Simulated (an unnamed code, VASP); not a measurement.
# W2C in two plane-wave programs, part 2 of 2

Wanted: the spread between two codes on one cell, functional and k mesh. The cell is taken from a series of runs on this material, whose earlier steps may have relaxed, scaled, displaced or heated it; both programs get it as it stands.

VASP 6.6.1 and the unnamed code.

So far: The structure; VASP: zone-centre phonons, PBE.

## Step 3: unnamed code: zone-centre phonons, PBE

Level of this step: the unnamed code beside VASP: Kohn-Sham DFT, plane waves, PBE (unnamed code).

The unnamed code runs on its PAW soft_1 files.

The same cell, functional, mesh and smearing now go to the unnamed code, which takes its cutoff from its data sets.

Contents of input.yaml:

```yaml
crystal:
  lattice:
    - [2.9888854564, 0.0, 0.0]
    - [-1.4944427282, 2.4888949369, 0.0]
    - [0.0, 0.0, 28.6]
  atoms:
    - { symbol: C, position: [0.0, 0.0, 0.3496503497] }
    - { symbol: W, position: [0.3398332535, 0.6796665069, 0.3939883851] }
    - { symbol: W, position: [0.6601667465, 0.3203334931, 0.3053123143] }
  periodic: [true, true, false]
kpoints:
  mp_grid: { grid: [18, 18, 1] }
hamiltonian:
  xc: pbe
  pseudopotentials: { kind: paw, paw: { folder: soft_1 } }
scf:
  occupations: { method: methfessel_paxton, width: 0.2 }
output:
  eigenvalues: true
phonons:
  method: dfpt
```

On the command line:

```bash
dft run input.yaml --threads 4 --pin off --max-ram 16384MiB --backend cpu --events-out ev --progress --plain --runs-dir out
```

Numbers of over 12 decimals in the logs are rounded to 6 here.

The log of the run:

```text
Warning: crystal.symmetry: narrowed to the stabiliser of the run's FFT grids — unitary ops 4 → 2. A phonons.method: dfpt run fills in the rows of the dynamical matrix that it does not solve by its symmetry operations, which is exact only for operations that map its FFT grids onto themselves: filled in by any other, the frequencies could depend on the order in which like atoms are typed, or, by more than the grids' own error, on where the crystal sits among the grids' points. Excluded: 2 operations. The run can therefore solve more perturbations, solve them on more k-points, or both, and cost more. [rest of the remark cut]
Engine: dft, aarch64-unknown-linux-gnu
Pseudopotentials: kind: paw
Pseudopotential: C, paw, valence charge 4, recommended cutoff 420 eV (normal), soft_1/C.paw
Pseudopotential: W, paw, valence charge 14, recommended cutoff 420 eV (normal), soft_1/W.paw
Functional definition: PBE
  parameter kappa = 0.804
  parameter beta = 0.066725
  exchange = pbe_x(kappa = kappa, mu = beta*pi^2/3)
  correlation = pbe_c(beta = beta)
Crystal: 3 atoms, lattice volume = 212.756 Å³
Basis set: ecut = 420 eV, 4115 PW (Γ), exchange–correlation on 40×40×384 points (8 copies of the dense FFT grid, shifted against one another)
Bands: 20, of which v1, the nominal top of the filled ones, is band 16 counted from 1 (15 counted from 0)
Symmetry: 4 space group operations
k-points: 91 of 324 (irreducible under 2 space group operations, time reversal used)
Non-local potential: C, projectors of the file, l = 0: 2, l = 1: 2, l = 2: 1
Non-local potential: W, projectors of the file, l = 0: 3, l = 1: 2, l = 2: 2, l = 3: 1
PAW form: soft (Blöchl's): semilocal exchange-correlation on the pseudo side does not see the compensation charge
PAW one-centre angular grid: C, 110 points (default); XC on 64 Gauss nodes
PAW one-centre angular grid: W, 590 points (default); XC on 64 Gauss nodes
Initial density: superposition of atomic densities (neutral atoms: chi_scale 0, normalization atom)
Initial wavefunctions: pseudopotential atomic-orbital guess
Functional: x = pbe(κ = 0.804, μ = 0.219515), c = pbe(β = 0.066725)
SCF iter   1: F=—  HF=-21022.425732 eV  |F-HF|=—  |Δ(HF+E_count)|=         —  Δρ=5.27e-2  dr2=1.35e1  ethr=3.10e-3  ⟨swp⟩=11.5  Hψ=32646  notcnv=0
automatic band count: the SCF goes on with 24 bands, as 20 were too few: they end inside the smearing window of the response
preconditioner: auto → LDOS  [metal: Δε(μ)=0.017 eV  Ē_g=9.369 eV  σ=0.200 eV  W_gap=0.07  n_scr=18 (ndim 8)  ℏωp=10.2 eV  f_vac=0.741  D(μ)=1.95/eV (n_scr^D=10)  β→1.0]
SCF iter   2: F=—  HF=-21021.003526 eV  |F-HF|=—  |Δ(HF+E_count)|=    1.42e0  S|Δr|=    0.00e0  Δρ=3.93e-2  dr2=7.01e0  ethr=3.10e-3  ⟨swp⟩=5.7  Hψ=7934  notcnv=0  defer=261
SCF iter   3: F=—  HF=-21019.679341 eV  |F-HF|=—  |Δ(HF+E_count)|=    1.32e0  S|Δr|=    0.00e0  Δρ=5.04e-3  dr2=1.08e-1  ethr=3.10e-3  ⟨swp⟩=4.1  Hψ=6174  notcnv=0  defer=218
SCF iter   4: F=—  HF=-21019.662820 eV  |F-HF|=—  |Δ(HF+E_count)|=   1.65e-2  S|Δr|=    0.00e0  Δρ=1.42e-3  dr2=4.54e-3  ethr=3.37e-4  ⟨swp⟩=3.5  Hψ=5013  notcnv=0  defer=225
SCF iter   5: F=—  HF=-21019.663761 eV  |F-HF|=—  |Δ(HF+E_count)|=   9.41e-4  S|Δr|=    0.00e0  Δρ=3.23e-4  dr2=3.68e-4  ethr=1.42e-5  ⟨swp⟩=4.3  Hψ=4844  notcnv=0  defer=225
SCF iter   6: F=—  HF=-21019.663822 eV  |F-HF|=—  |Δ(HF+E_count)|=   6.11e-5  S|Δr|=    0.00e0  Δρ=1.11e-4  dr2=1.81e-5  ethr=1.15e-6  ⟨swp⟩=3.8  Hψ=3755  notcnv=0  defer=225
SCF iter   7: F=—  HF=-21019.663860 eV  |F-HF|=—  |Δ(HF+E_count)|=   3.84e-5  S|Δr|=    0.00e0  Δρ=2.75e-5  dr2=1.51e-6  ethr=5.65e-8  ⟨swp⟩=3.9  Hψ=4589  notcnv=0  defer=225
SCF iter   8: F=—  HF=-21019.663983 eV  |F-HF|=—  |Δ(HF+E_count)|=   1.23e-4  S|Δr|=    0.00e0  Δρ=5.07e-6  dr2=4.11e-8  ethr=4.72e-9  ⟨swp⟩=4.1  Hψ=4848  notcnv=0  defer=227
SCF iter   9: F=—  HF=-21019.663983 eV  |F-HF|=—  |Δ(HF+E_count)|=   3.00e-7  S|Δr|=    0.00e0  Δρ=1.29e-6  dr2=3.81e-9  ethr=1.28e-10  ⟨swp⟩=3.8  Hψ=4299  notcnv=0  defer=227
SCF iter  10: F=—  HF=-21019.663983 eV  |F-HF|=—  |Δ(HF+E_count)|=   1.91e-8  S|Δr|=    0.00e0  Δρ=2.60e-7  dr2=9.17e-11  ethr=1.19e-11  ⟨swp⟩=4.5  Hψ=4994  notcnv=0  defer=227
SCF iter  11: F=-21019.663983 eV  HF=-21019.663983 eV  |F-HF|=6.18e-11  |Δ(HF+E_count)|=   2.23e-9  S|Δr|=    0.00e0  Δρ=5.51e-8  dr2=5.70e-12  ethr=1.00e-12  ⟨swp⟩=26.6  Hψ=23489  notcnv=0
SCF 1 converged in 11 iterations: F = -21019.663983 eV  dr2 = 5.70e-12
  greatest PAW one-centre occupation: 0.999 electrons in one spin orbital (limit 2), on the W atom at site 2 (counted from 0), in its partial waves of l = 0
DFPT response loops at Γ: preconditioner auto → none (partly filled bands, converged f_vac=0.745); β = 0.50; Broyden in place of MSR1
SCF converged after 11 iterations
Stability not checked: this state was not tested for a lower state beside it, because cold or Methfessel-Paxton smearing, or corrected tetrahedra, fill the levels in a way that the test cannot read (fill_not_monotonic; see scf.lower_state_search)
Free energy (F): -21019.663983 eV
Harris-Foulkes:  -21019.663983 eV  (|F-HF|=6.18e-11)
Internal energy: -21019.667587 eV  (E = F + TS)
E sigma→0 (E₀):  -21019.664884 eV
Entropy (-TS):   0.003604 eV (1.201 meV/atom)
Fermi energy:    -5.200275 eV
Step filling:    the computed levels leave a gap of 0.0143 eV = 0.1 smearing widths at the electron count; against every level under it full and every level over it empty, smearing changes F+E_penalty+E_count by +0.282 meV and its σ→0 estimate by -0.618 meV
--- Per-component energies (eV) ---
  E_band       = -1001.783116
  E_kinetic    = 926.947153
  E_local      = -72031.648212  (includes V_loc(G=0)·N_el)
  E_nonlocal   = -26.949129
  E_hartree    = 35489.295106
  E_xc         = -579.759343
  E_vxc        = -517.150641  (∫ρ·V_xc dr)
  E_paw        = -17255.123792  (= ΣΔE_a)
  E_vpaw       = -331.572800  (= ΣTr[D̂ρ^β])
  E_aug_tail   = 0.000307  (compensation charges beyond the density's cutoff)
  E_ewald      = 32457.570322
  E_smearing   = 0.003604  (= −TS)
  E_closure    = -0.000000  (closes the sum)
  Σ components = -21019.663983   (vs F -21019.663983, Δ=0.00e0)
--- Band table (eV; the first three rows and the last of 91) ---
  k-point 0: bands = [... 12 lower, -8.4511, -6.5574, -6.2169, -6.2033, -5.7461, -4.3511, -4.2692, -3.9346, ... 4 higher]
  k-point 1: bands = [... 12 lower, -8.3876, -6.4552, -6.3637, -6.1130, -5.8973, -4.5212, -4.4687, -3.7379, ... 4 higher]
  k-point 2: bands = [... 12 lower, -8.2380, -6.6819, -6.4101, -6.1548, -5.8567, -4.7002, -4.6002, -3.4655, ... 4 higher]
  k-point 90: bands = [... 12 lower, -7.7242, -6.9226, -6.6516, -5.6561, -4.2103, -3.4467, -2.2423, -1.9577, ... 4 higher]
  ° read free of the cell's end (the report's vacuum.weakly_bound_levels)
--- Phonons (Γ-DFPT): 9 representative perturbations + reference, on 91 of 324 k-points (Σ response iterations 46) ---
  ASR residual: 7.864e-5 → 0.000e0 eV/Å²; symmetrization residual: 3.222e-6 eV/Å²
  The last average, over the group as it would stand without the narrowing to the FFT grids, took up to 1.991e-6 eV/Å² of the zone centre's force constants
  ASR residual per site (eV/Å²): 7.86e-5 5.98e-5 6.05e-5
  Γ frequencies (cm⁻¹): 0.00 0.00 0.00 89.86 95.96 137.41 607.28 609.06 695.47
  non-analytic LO–TO correction: not included (Born effective charges unavailable; polar crystals: no LO–TO splitting at Γ)
```

Elapsed: 1.8 min, on 4 threads of Arm Neoverse V2, shared host; peak memory 1.5 GiB.

The column dr2 measures how far the density is from self-consistency, as an energy; F and HF (Harris–Foulkes) agree once it is small.

## Step 4: Side by side

Known differences besides the potentials themselves: the unnamed code cuts the interaction across the vacuum, VASP repeats the sheet with a dipole correction (LDIPOL); the data sets hold 32 valence electrons in the unnamed code (on its PAW soft_1 files) and 16 in VASP; the cutoff is 420 eV in the unnamed code and 600 eV in VASP. Total energies have different zeros and are not compared.

Both answers:

| quantity | unnamed code | VASP | difference |
| --- | --- | --- | --- |
| frequency 1 of the sorted lists (cm⁻¹) | 0.0 | -50.9 | +50.9 |

That frequency is where the two lists differ most. Here are all the zone-centre modes by rising frequency (cm⁻¹; imaginary ones negative). Three are rigid translations and should lie at zero:

| program | modes |
| --- | --- |
| unnamed code | 0.0, 0.0, 0.0, 89.9, 96.0, 137.4, 607.3, 609.1, 695.5 |
| VASP | -50.9, 0.0, 0.0, 91.8, 97.9, 138.8, 615.6, 621.4, 652.9 |

Not compared: the zone-centre modes one by one (VASP has an acoustic mode far from zero). Where the cell holds vacuum, a pressure given here is an average over it and none of the material.

## Step 5: Summary of results

- difference in frequency 1 of the sorted lists (zone-centre phonons, PBE): 51 cm⁻¹

In words: The difference in frequency 1 of the sorted lists is 51 cm⁻¹ (zone-centre phonons, PBE). The data sets hold unlike numbers of valence electrons (32 in the unnamed code and 16 in VASP), so part of the differences may come from the potentials. What causes the difference of the zone-centre phonons, PBE pair stays open here. How closely two codes agree says nothing of how well the functional describes the real material.

## Rerun: the dipole correction in a response run

The run discussed here is shown in an earlier part, not in this one.

The input of VASP's phonon run of W2C at PBE combines linear response (IBRION = 8) with the dipole correction (LDIPOL). VASP doesn't warn of that, but in this version the combination can spoil the modes that move atoms along the normal. The modes show it: a free slab can be moved in any direction at no cost, so three of them must be zero, yet only two lie within 10 cm⁻¹ of zero.

The rerun leaves the dipole correction out. Changes to INCAR:

```diff
-LDIPOL = .TRUE.
-IDIPOL = 3
-DIPOL = 0.5 0.5 0.35
-LVHAR = .TRUE.
-KPAR = 2
+KPAR = 8
```

KPAR shares the k points among the ranks. The runs side by side:

| run | LDIPOL |
| --- | --- |
| first run | on |
| rerun | off |
| finite displacements | on |

The modes in cm⁻¹, with imaginary ones negative and each column sorted, so that a row need not be the same vibration throughout:

| no. | first run | rerun | finite displacements | unnamed code, unchanged |
| --- | --- | --- | --- | --- |
| 1 | -50.9 | -0.1 | -0.1 | 0.0 |
| 2 | 0.0 | 0.0 | 0.0 | 0.0 |
| 3 | 0.0 | 0.0 | 0.0 | 0.0 |
| 4 | 91.8 | 91.8 | 91.8 | 89.9 |
| 5 | 97.9 | 97.9 | 97.9 | 96.0 |
| 6 | 138.8 | 138.9 | 139.1 | 137.4 |
| 7 | 615.6 | 618.2 | 617.9 | 607.3 |
| 8 | 621.4 | 621.4 | 621.4 | 609.1 |
| 9 | 652.9 | 709.0 | 709.1 | 695.5 |

Finite displacements (IBRION = 6) are an independent check, and do work with the dipole correction. Row by row, the rerun and that check differ by at most 0.4 cm⁻¹. Differences are taken before rounding. The first run was on 2 MPI ranks of Intel Xeon Platinum 8375C at 2.90GHz (Ice Lake), shared host. The new runs used another build of VASP 6.6.1, on 8 MPI ranks of AMD EPYC (Zen 4) in a virtual machine, shared host.

Row by row, the first run and the rerun differ most at no. 1 (-50.9 against -0.1 cm⁻¹) and no. 9 (652.9 against 709.0 cm⁻¹). Row by row, the rerun and the unnamed code differ by at most 13.6 cm⁻¹. These values supersede the first ones. Other numbers and conclusions above still rest on the first settings, and may be off too.

[Lines on the potential files, build, host, timing and source positions are cut from VASP's logs without a mark.]

[Logs are printed without paths, hosts, clocks, repeated set-up lines and the standing remarks that a program may print on its own settings, such as how far it seeks lower states.]

[Hosts, paths, dates, database ids (printed as entryN), source tags and the programs' standing remarks are cut or masked in the printed files.]

[VASP runs that did not converge can be left out without a line of their own.]
